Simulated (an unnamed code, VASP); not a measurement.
## PbBrCl in two plane-wave programs

One calculation is typed for both programs; each brings its own data sets. How far apart do they land? The cell is taken from a series of runs on this material, whose earlier steps may have relaxed, scaled, displaced or heated it; both programs get it as it stands.

Method: plane waves, with VASP 6.6.1 beside it; LDA, in the unnamed code.

## 1. The starting structure

The structure is tetragonal, space group P4/nmm (No. 129). Conventional cell: a = 4.703 Å, b = 4.703 Å, c = 7.902 Å, α = 90.00°, β = 90.00°, γ = 90.00°. Nearest to Pb lie 4 Cl at 2.99 Å and 5 Br at 3.18 to 3.48 Å. Nearest to Br lie 5 Pb at 3.18 to 3.48 Å. Nearest to Cl lie 4 Pb at 2.99 Å. Farther neighbours and most contacts between anions are not listed.

As a file:

```cif
data_structure
_symmetry_space_group_name_H-M 'P 1'
_symmetry_Int_Tables_number 1
_cell_length_a 4.7031
_cell_length_b 4.7031
_cell_length_c 7.9024
_cell_angle_alpha 90.000
_cell_angle_beta 90.000
_cell_angle_gamma 90.000
_cell_volume 174.79
loop_
_atom_site_label
_atom_site_type_symbol
_atom_site_fract_x
_atom_site_fract_y
_atom_site_fract_z
_atom_site_occupancy
Pb1 Pb 0.50000 0.00000 0.76694 1
Pb2 Pb 0.00000 0.50000 0.23306 1
Br3 Br 0.00000 0.50000 0.63517 1
Br4 Br 0.50000 0.00000 0.36483 1
Cl5 Cl 0.00000 0.00000 0.00000 1
Cl6 Cl 0.50000 0.50000 0.00000 1
```

## 2. The unnamed code: G0W0 gap, LDA

The unnamed code runs on its default PAW (the set named soft_2) files.

Quasiparticle shifts depend on high empty states and on the cores, so they are the hardest test of two PAW sets.

input.yaml reads:

```yaml
crystal:
  lattice:
    - [4.703055, 0.0, 0.0]
    - [0.0, 4.703055, 0.0]
    - [0.0, 0.0, 7.902407]
  atoms:
    - { symbol: Pb, position: [0.5, 0.0, 0.766938] }
    - { symbol: Pb, position: [0.0, 0.5, 0.233062] }
    - { symbol: Br, position: [0.0, 0.5, 0.635174] }
    - { symbol: Br, position: [0.5, 0.0, 0.364826] }
    - { symbol: Cl, position: [0.0, 0.0, 0.0] }
    - { symbol: Cl, position: [0.5, 0.5, 0.0] }
kpoints:
  mp_grid: { grid: [2, 2, 1] }
hamiltonian:
  xc: lda
scf:
  occupations: { method: fixed }
gw:
  n_empty_bands: 115
  ecut_chi: 114.29
  qp_bands: [v2, c2]
  qp_kpoints: [[0.5, 0.5, 0.0], [0.5, 0.0, 0.0], [0.0, 0.0, 0.0]]
  screening: { model: contour_deformation }
```

Command:

```console
$ dft run input.yaml --threads 4 --pin off --max-ram 5529MiB --backend cpu --events-out ev --progress --plain --runs-dir out
```

Numbers of over 12 decimals in the logs are rounded to 6 here.

Output:

```text
Engine: dft, x86_64-unknown-linux-gnu
Pseudopotentials: kind: paw
Pseudopotential: Pb, paw, valence charge 14, recommended cutoff 420 eV (normal), Pb.paw
Pseudopotential: Br, paw, valence charge 7, recommended cutoff 420 eV (normal), Br.paw
Pseudopotential: Cl, paw, valence charge 7, recommended cutoff 420 eV (normal), Cl.paw
[... 10 lines left out ...]
Non-local potential: Br, projectors of the file, l = 0: 2, l = 1: 2, l = 2: 2
Non-local potential: Cl, projectors of the file, l = 0: 2, l = 1: 2, l = 2: 2
PAW form: soft (Blöchl's): semilocal exchange-correlation on the pseudo side does not see the compensation charge
PAW frozen core: Pb, regenerated for the run's functional, and the local potential with it (the file was generated under x = pbe(κ = 0.804, μ = 0.219515), c = pbe(β = 0.066725))
PAW frozen core: Br, regenerated for the run's functional, and the local potential with it (the file was generated under x = pbe(κ = 0.804, μ = 0.219515), c = pbe(β = 0.066725))
PAW frozen core: Cl, regenerated for the run's functional, and the local potential with it (the file was generated under x = pbe(κ = 0.804, μ = 0.219515), c = pbe(β = 0.066725))
PAW one-centre angular grid: Pb, 590 points (default); XC on 64 Gauss nodes
PAW one-centre angular grid: Br, 110 points (default); XC on 64 Gauss nodes
PAW one-centre angular grid: Cl, 110 points (default); XC on 64 Gauss nodes
Initial density: superposition of atomic densities (neutral atoms: chi_scale 0, normalization atom), corrected by the library's trained network
Initial wavefunctions: pseudopotential atomic-orbital guess
Functional: x = slater, c = lda
SCF iter   1: F=—  HF=-30686.031032 eV  |F-HF|=—  |Δ(HF+E_count)|=         —  Δρ=5.76e-3  dr2=6.01e-2  ethr=1.77e-3  ⟨swp⟩=5.0  Hψ=387  notcnv=0  defer=8
preconditioner: auto → Resta (q_TF=auto, 2.257 Å⁻¹)  ε∞=3.7  [insulator: Δε(μ)=3.584 eV  Ē_g=12.754 eV  n_scr=36 (ndim 8)  ℏωp=21.0 eV  f_vac=0.011  ε∞_Penn≈3.7]
SCF iter   2: F=—  HF=-30686.013362 eV  |F-HF|=—  |Δ(HF+E_count)|=   1.77e-2  Δρ=2.80e-3  dr2=1.01e-2  ethr=1.07e-4  ⟨swp⟩=2.0  Hψ=133  notcnv=0  defer=11
SCF iter   3: F=—  HF=-30686.010379 eV  |F-HF|=—  |Δ(HF+E_count)|=   2.98e-3  Δρ=6.53e-4  dr2=8.05e-4  ethr=1.80e-5  ⟨swp⟩=3.0  Hψ=188  notcnv=0  defer=11
SCF iter   4: F=—  HF=-30686.010212 eV  |F-HF|=—  |Δ(HF+E_count)|=   1.67e-4  Δρ=1.65e-4  dr2=4.31e-5  ethr=1.44e-6  ⟨swp⟩=2.0  Hψ=123  notcnv=0  defer=10
SCF iter   5: F=—  HF=-30686.010216 eV  |F-HF|=—  |Δ(HF+E_count)|=   4.04e-6  Δρ=3.31e-5  dr2=2.25e-6  ethr=7.70e-8  ⟨swp⟩=2.0  Hψ=140  notcnv=0  defer=6
SCF iter   6: F=—  HF=-30686.010216 eV  |F-HF|=—  |Δ(HF+E_count)|=   3.79e-7  Δρ=1.07e-5  dr2=3.09e-7  ethr=4.01e-9  ⟨swp⟩=2.0  Hψ=142  notcnv=0  defer=6
SCF iter   7: F=-30686.010216 eV  HF=-30686.010216 eV  |F-HF|=5.36e-9  |Δ(HF+E_count)|=   8.42e-8  Δρ=2.71e-6  dr2=2.04e-8  ethr=1.79e-10  ⟨swp⟩=9.7  Hψ=447  notcnv=0
SCF 1 converged in 7 iterations: F = -30686.010216 eV  dr2 = 2.04e-8
  greatest PAW one-centre occupation: 0.982 electrons in one spin orbital (limit 2), on the Pb atom at site 0 (counted from 0), in its partial waves of l = 2
NSCF: frozen V_eff on 3 k-points
G₀W₀ screening: q 1/3
[... further progress lines ...]
NSCF: frozen V_eff on 1 k-points
NSCF: frozen V_eff on 1 k-points
[...]
SCF converged after 7 iterations
Free energy (F): -30686.010216 eV
Harris-Foulkes:  -30686.010216 eV  (|F-HF|=5.36e-9)
Internal energy: -30686.010216 eV  (E = F + TS)
E sigma→0 (E₀):  -30686.010216 eV
Fermi energy:    3.933155 eV
--- Per-component energies (eV) ---
  E_band       = -250.351775
  E_kinetic    = 1157.565291
  E_local      = -3424.155126  (includes V_loc(G=0)·N_el)
  E_nonlocal   = 911.955898
  E_hartree    = 1251.668504
  E_xc         = -1170.835790
  E_vxc        = -717.089732  (∫ρ·V_xc dr)
  E_paw        = -25770.084381  (= ΣΔE_a)
  E_vpaw       = -681.968420  (= ΣTr[D̂ρ^β])
  E_aug_tail   = 0.000285  (compensation charges beyond the density's cutoff)
  E_ewald      = -3642.763476
  E_core_change = 0.638579  (= ΣΔE_core)
  E_smearing   = -0.000000  (= −TS)
  E_closure    = -0.000000  (closes the sum)
  Σ components = -30686.010216   (vs F -30686.010216, Δ=0.00e0)
--- Band table (eV) ---
  k-point 0: bands = [... 24 lower, 3.3353, 3.5046, 3.5046, 3.5131, 7.8635, 7.9514, 7.9514, 8.0903, ... 2 higher]
  k-point 1: bands = [... 24 lower, 3.5296, 3.5296, 3.8309, 3.8309, 7.5549, 7.5549, 7.7587, 7.7587, ... 2 higher]
  k-point 2: bands = [... 24 lower, 3.8443, 3.8443, 3.9332, 3.9332, 8.2377, 8.2377, 8.5338, 8.5338, ... 2 higher]
--- G₀W₀: contour deformation, 5 samples at zero and on the imaginary axis and 0 off it, 4 q-points, 115 empty bands' worth ---
  eigenvalues of the whole cell's RPA ε∞ on this k-mesh (on a slab, of 1 + 4πα/V) = 5.9408, 5.9857, 5.9857; static W/v taken at q = 0 is 0.167559
  bands read: the sum over 143 bands ends inside a degenerate multiplet in 3 slots, whose members it reads at an even weight; the widest, k=0: bands 143 to 144 (counted from 1) at 1/2 each
    ik  band        ε_KS         Σx   Σc(E_QP)       V_xc       Z   E_QP_lin       E_QP  E_QP is
     0    27      3.5046   -18.9631     3.2324   -15.4573  0.7301     3.2295     3.2312  root
     0    28      3.5131   -18.4788     2.8960   -15.3890  0.7369     3.3185     3.3193  root
     0    29      7.8635    -8.6105    -3.6373   -13.3245  0.7860     8.9587     8.9402  root
     0    30      7.9514    -8.7206    -3.5665   -13.3811  0.7772     9.0668     9.0453  root
     1    27      3.8309   -20.1591     3.1946   -16.7483  0.7356     3.6137     3.6147  root
     1    28      3.8309   -20.1591     3.1946   -16.7483  0.7356     3.6137     3.6147  root
     1    29      7.5549    -8.6960    -3.4498   -13.1352  0.7812     8.5599     8.5442  root
     1    30      7.5549    -8.6960    -3.4498   -13.1352  0.7812     8.5599     8.5442  root
     2    27      3.9332   -20.0845     3.1913   -16.6837  0.7352     3.7227     3.7236  root
     2    28      3.9332   -20.0845     3.1913   -16.6837  0.7352     3.7227     3.7236  root
     2    29      8.2377    -9.2380    -3.6307   -13.9714  0.7758     9.3631     9.3404  root
     2    30      8.2377    -9.2380    -3.6307   -13.9714  0.7758     9.3631     9.3404  root
```

Run time: 6.2 s. Hardware: 4 threads of Intel Xeon Platinum 8259CL at 2.50GHz (Skylake/Cascade Lake), shared host; peak memory 0.57 GiB.

## 3. VASP: G0W0 gap, LDA

The same cell, functional (in two slightly different forms) and mesh now go to VASP, with its own data sets.

Lines of VASP's logs that name or quote its potential files are left out.

The run reads the wave functions of an earlier VASP run, which isn't shown here.

INCAR reads:

```
SYSTEM = PbBrCl
PREC = Accurate
ENCUT = 300
ISMEAR = 0
SIGMA = 0.01
LREAL = .FALSE.
GGA = CA
NBANDS = 145
ALGO = EVGW0
NELMGW = 1
ENCUTGW = 114.29
NOMEGA = 64
PRECFOCK = Fast
NBANDSGW = 38
LWAVE = .FALSE.
LCHARG = .FALSE.
```

POSCAR reads:

```
PbBrCl
1.0
    4.7030550000      0.0000000000      0.0000000000
    0.0000000000      4.7030550000      0.0000000000
    0.0000000000      0.0000000000      7.9024070000
Pb Br Cl
2 2 2
Direct
    0.5000000000      0.0000000000      0.7669380000
    0.0000000000      0.5000000000      0.2330620000
    0.0000000000      0.5000000000      0.6351740000
    0.5000000000      0.0000000000      0.3648260000
    0.0000000000      0.0000000000      0.0000000000
    0.5000000000      0.5000000000      0.0000000000
```

KPOINTS reads:

```
Automatic mesh
0
Gamma
2 2 1
0 0 0
```

The projector-augmented-wave data sets are Pb_d_GW, Br_GW and Cl_GW (LDA family, release 64).

Command:

```console
$ export OMP_NUM_THREADS=3
$ mpirun -np 1 vasp_std
```

Output:

```text
[banner, memory and clock lines left out]
running    1 mpi-ranks, on    1 nodes
 distrk:  each k-point on    1 cores,    1 groups
 distr:  one band on    1 cores,    1 groups
 Offloading initialized ...    1 GPUs detected
 POSCAR found type information on POSCAR PbBrCl
 POSCAR found :  3 types and       6 ions
|                                                                             |
|           W    W    AA    RRRRR   N    N  II  N    N   GGGG   !!!           |
|           W    W   A  A   R    R  NN   N  II  NN   N  G    G  !!!           |
|           W    W  A    A  R    R  N N  N  II  N N  N  G       !!!           |
|           W WW W  AAAAAA  RRRRR   N  N N  II  N  N N  G  GGG   !            |
|           WW  WW  A    A  R   R   N   NN  II  N   NN  G    G                |
|           W    W  A    A  R    R  N    N  II  N    N   GGGG   !!!           |
|                                                                             |
|     The default for ENCUTGWSOFT is different in this version of VASP.       |
|     please manually set ENCUTGWSOFT =114.29 in the INCAR file.              |
|                                                                             |

 LDA part: xc-table for (Slater(with rela. corr.)+CA(PZ))
 , standard interpolation
 found WAVECAR, reading the header
 POSCAR, INCAR and KPOINTS ok, starting setup
 FFT: planning ... GRIDC
 FFT: planning ... GRID_SOFT
 FFT: planning ... GRID
 reading WAVECAR
 the WAVECAR file was read successfully
 initial charge from wavefunction

 The Fermi energy was updated, please check that it is located mid-gap
 values below the HOMO (VB) or above the LUMO (CB) will cause erroneous energies
 E-fermi :   2.1939

 calculate exact exchange contribution
 the WAVEDER file was read successfully
energies w=
    0.000    0.000    1.557    0.000    3.111    0.000    4.659    0.000
    6.199    0.000    7.727    0.000    9.241    0.000   10.740    0.000
   12.222    0.000   13.686    0.000   15.132    0.000   16.559    0.000
[... 10 lines left out ...]
   91.566    0.000   96.317    0.000  101.634    0.000  107.632    0.000
  114.458    0.000  122.305    0.000  131.425    0.000  142.161    0.000
  154.988    0.000  170.579    0.000  189.933    0.000  214.582    0.000
 responsefunction array rank=     496
 LDA part: xc-table for (Slater(with rela. corr.)+CA(PZ))
 , standard interpolation

 allocating  64 responsefunctions rank=   496
 shmem allocating  64 responsefunctions rank=   496
 response function shared by NCSHMEM nodes    1
 Doing            64  frequencies on each core in blocks of            64
NQ=   1    0.0000    0.0000    0.0000,
|.........|.........|.........|.........|.........|.........|.........|.........
 performed         60000 updates of chi_q(r,r)
[... 6 lines left out ...]
|.........|.........|.........|.........|.........|.........|.........|.........
 performed        191000 updates of chi_q(r,r)
 total number of BLAS operations        361.50 Gflops
 resolving degeneracies of screened two electron integrals

 calculate QP shifts <psi_nk| G(iteration)W_0 |psi_nk>: iteration 1
 entering main loop
```

Hardware: 1 × NVIDIA H100 80GB HBM3 (shared with other runs) with 1 MPI rank × 3 threads of AMD EPYC 7R13 (Zen 3), shared host.

OUTCAR, selected parts (step 3):

```text
ion  position               nearest neighbor table
   1  0.500  0.000  0.767-
   2  0.000  0.500  0.233-
   3  0.000  0.500  0.635-
   4  0.500  0.000  0.365-
   5  0.000  0.000  0.000-
   6  0.500  0.500  0.000-

  LATTYP: Found a simple tetragonal cell.
 ALAT       =     4.7030550000
 C/A-ratio  =     1.6802710153

 Subroutine GETGRP returns: Found 16 space group operations
 (whereof  8 operations were pure point group operations)

The static configuration has the point symmetry D_2d.
 The point group associated with its full space group is D_4h.

 Found      3 irreducible k-points:

   k-points           NKPTS =      3   k-points in BZ     NKDIM =      4   number of bands    NBANDS=    145

   dimension x,y,z NGX =    28 NGY =   28 NGZ =   48
   dimension x,y,z NGXF=    56 NGYF=   56 NGZF=   96

   ENCUT  =  300.0 eV  22.05 Ry    4.70 a.u.   6.64  6.64 11.16*2*pi/ulx,y,z

   NELECT =      60.0000    total number of electrons

  energy-cutoff  :      300.00
  volume of cell :      174.79
      direct lattice vectors                 reciprocal lattice vectors
     4.703055000  0.000000000  0.000000000     0.212627749  0.000000000  0.000000000
     0.000000000  4.703055000  0.000000000     0.000000000  0.212627749  0.000000000
     0.000000000  0.000000000  7.902407000     0.000000000  0.000000000  0.126543723

 k-points in reciprocal lattice and weights: Automatic mesh
   0.00000000  0.00000000  0.00000000       0.250
   0.50000000  0.00000000  0.00000000       0.500
   0.50000000  0.50000000  0.00000000       0.250

 E-fermi :   2.1939

 QP shifts <psi_nk| G(iteration)W_0 |psi_nk>: iteration 1
 for sc-GW calculations column KS-energies equals QP-energies in previous step
 and V_xc(KS)=  KS-energies - (<T + V_ion + V_H > + <T+V_H+V_ion>^1  + <V_x>^1)
 k-point   1 :       0.0000    0.0000    0.0000
  band No.  KS-energies  QP-energies   sigma(KS)   V_xc(KS)     V^pw_x(r,r')   Z            occupation Imag(sigma)
    ...
     27      -0.2215      -0.8800     -15.0095     -14.1597     -18.1712       0.7748       2.0000       0.6407
     28      -0.0526      -0.6857     -13.4198     -12.6133     -16.1717       0.7850       2.0000       0.6270
     29      -0.0526      -0.6857     -13.4198     -12.6133     -16.1717       0.7850       2.0000       0.6270
     30      -0.0358      -0.6906     -13.1340     -12.3079     -15.5990       0.7927       2.0000       0.5908
     31       4.3152       5.2561      -9.1538     -10.3081      -6.1427       0.8150       0.0000      -0.4627
     32       4.4011       5.3659      -9.3462     -10.5335      -6.4427       0.8125       0.0000      -0.4774
     33       4.4011       5.3659      -9.3462     -10.5335      -6.4427       0.8125       0.0000      -0.4774
     34       4.5399       5.5253      -9.5144     -10.7288      -6.6555       0.8114       0.0000      -0.4567
    ...

 k-point   2 :       0.5000    0.0000    0.0000
  band No.  KS-energies  QP-energies   sigma(KS)   V_xc(KS)     V^pw_x(r,r')   Z            occupation Imag(sigma)
    ...
     27      -0.0211      -0.7033     -13.4087     -12.5429     -16.0080       0.7880       2.0000       0.6062
     28      -0.0211      -0.7033     -13.4087     -12.5429     -16.0080       0.7880       2.0000       0.6062
     29       0.2838      -0.3751     -14.3684     -13.5270     -17.1261       0.7832       2.0000       0.5986
     30       0.2838      -0.3751     -14.3684     -13.5270     -17.1261       0.7832       2.0000       0.5986
     31       4.0026       4.9133      -9.2683     -10.3872      -6.4244       0.8139       0.0000      -0.4511
     32       4.0026       4.9133      -9.2683     -10.3872      -6.4244       0.8139       0.0000      -0.4511
     33       4.2064       5.1065      -8.8449      -9.9481      -5.8597       0.8159       0.0000      -0.4822
     34       4.2064       5.1065      -8.8449      -9.9481      -5.8597       0.8159       0.0000      -0.4822
    ...

 k-point   3 :       0.5000    0.5000    0.0000
  band No.  KS-energies  QP-energies   sigma(KS)   V_xc(KS)     V^pw_x(r,r')   Z            occupation Imag(sigma)
    ...
     27       0.2882      -0.2865     -14.0033     -13.2682     -16.7404       0.7817       2.0000       0.5949
     28       0.2882      -0.2865     -14.0033     -13.2682     -16.7404       0.7817       2.0000       0.5949
     29       0.3852      -0.2697     -14.1403     -13.3044     -16.8915       0.7835       2.0000       0.6047
     30       0.3852      -0.2697     -14.1403     -13.3044     -16.8915       0.7835       2.0000       0.6047
     31       4.6891       5.6812      -9.5525     -10.7717      -6.5932       0.8138       0.0000      -0.4881
     32       4.6891       5.6812      -9.5525     -10.7717      -6.5932       0.8138       0.0000      -0.4881
     33       4.9841       6.0049      -9.0079     -10.2591      -5.8802       0.8158       0.0000      -0.5041
     34       4.9841       6.0049      -9.0079     -10.2591      -5.8802       0.8158       0.0000      -0.5041
    ...
```

## 4. Comparison

Known differences besides the potentials themselves: the two LDA forms differ slightly; fixed occupations in the unnamed code, narrow Gaussian smearing in VASP; the data sets hold 56 valence electrons in the unnamed code (on its default PAW (the set named soft_2) files) and 60 in VASP; the cutoff is 420 eV in the unnamed code and 300 eV in VASP; VASP's log shows a relativistic correction to its local exchange, the unnamed code's none; the unnamed code integrates over frequency by contour deformation, VASP on a grid of NOMEGA points; the unnamed code's G0W0 levels solve the quasiparticle equation, VASP's are linearised. Total energies have different zeros and are not compared.

Compared:

| quantity | unnamed code | VASP | difference |
| --- | --- | --- | --- |
| G0W0 gap on the mesh (eV) | 4.82 | 5.18 | -0.36 |
| Kohn-Sham gap under it (eV) | 3.62 | 3.62 | 0.00 |

## 5. What came out

| Quantity | Value |
| --- | --- |
| difference in G0W0 gap on the mesh (G0W0 gap, LDA) | -0.36 eV |

**Reading.** The difference in G0W0 gap on the mesh is -0.36 eV (G0W0 gap, LDA). The data sets hold unlike numbers of valence electrons (56 in the unnamed code and 60 in VASP), so part of the differences may come from the potentials. What causes the difference of the G0W0 gap, LDA pair stays open here. Such differences can come from data sets, numerical settings and the points named under the comparisons, not from the functional's error against experiment.

## Going back to the frequency grid

The frequency grid of VASP's run of step 3 drew no warning, which doesn't mean that it is fine enough. With NOMEGA = 64 and the range left to VASP, the grid reaches 215 eV, and near 10 eV its points lie 1.50 eV apart. A coarse grid also brings a wide broadening, because the default CSHIFT goes as OMEGAMAX/NOMEGA, and that shifts the quasiparticle levels.

The rerun takes more frequencies, sets the end of the grid's dense part (OMEGAMAX), and fixes CSHIFT so that grid and broadening can be tested one at a time. After a fresh ground state and empty bands, the GW step runs with these changes:

```diff
-NOMEGA = 64
+NOMEGA = 384
+MAXMEM = 1400
+OMEGAMAX = 30
+CSHIFT = 0.2
```

MAXMEM only caps each rank's memory. Started by `mpirun -np 5 vasp_std`, it gives these band edges in OUTCAR:

```text
 k-point   3 :       0.5000    0.5000    0.0000
  band No.  KS-energies  QP-energies   sigma(KS)   V_xc(KS)     V^pw_x(r,r')   Z            occupation Imag(sigma)
    ...
     30       0.3852       0.0390     -13.7785     -13.3044     -16.8915       0.7302       2.0000       0.0579
    ...
 k-point   2 :       0.5000    0.0000    0.0000
  band No.  KS-energies  QP-energies   sigma(KS)   V_xc(KS)     V^pw_x(r,r')   Z            occupation Imag(sigma)
    ...
     31       4.0026       4.6454      -9.5588     -10.3872      -6.4244       0.7760       0.0000      -0.0402
```

One finer run alone wouldn't show convergence, so it is part of a series:

| run | NOMEGA | OMEGAMAX (eV) | CSHIFT (eV) | spacing near 10 eV (eV) | gap (eV) |
| --- | --- | --- | --- | --- | --- |
| first run | 64 | default | default | 1.50 | 5.183 |
| the same again | 64 | default | default | 1.50 | 5.183 |
| test | 192 | 30 | 0.4 | 0.30 | 4.619 |
| test | 192 | 30 | 0.2 | 0.30 | 4.603 |
| rerun | 384 | 30 | 0.2 | 0.15 | 4.606 |

Doubling the grid from 192 to 384 points moves the gap by 4 meV. Halving the broadening from 0.4 to 0.2 eV moves it by 16 meV. So the frequency integration is now good to about 0.02 eV. Differences are taken before rounding. The first run was on 1 × NVIDIA H100 80GB HBM3 (shared with other runs) with 1 MPI rank × 3 threads of AMD EPYC 7R13 (Zen 3), shared host. The new runs used another build of VASP 6.6.1, on 5 MPI ranks of AMD EPYC (Zen 3) in a virtual machine, shared host.

The quasiparticle gap on this mesh is 4.61 eV, not 5.18 eV: the first grid put it 0.58 eV (13 %) too high. The GW correction to the starting gap is +0.99 eV in place of +1.57 eV. The smallest direct gap goes from 5.29 to 4.72 eV. Anything else that rests on VASP's first quasiparticle levels still carries the first grid's error. Convergence in the bands, the response cutoff and the k mesh is a separate matter, which this test doesn't settle.

Beside the unnamed code, whose run is unchanged:

| quantity (eV) | unnamed code | VASP, first | VASP, rerun | difference, first | difference, rerun |
| --- | --- | --- | --- | --- | --- |
| G0W0 gap | 4.82 | 5.18 | 4.61 | -0.36 | +0.21 |

The two programs' G0W0 gaps were 0.36 eV apart, and now are 0.21 eV apart. The difference has changed sign.

[Lines on the potential files, build, host, timing and source positions are cut from VASP's logs without a mark.]

[Logs are printed without paths, hosts, clocks, repeated set-up lines and the standing remarks that a program may print on its own settings, such as how far it seeks lower states.]

[Hosts, paths, dates, database ids (printed as entryN), source tags and the programs' standing remarks are cut or masked in the printed files.]

[VASP runs that did not converge can be left out without a line of their own.]
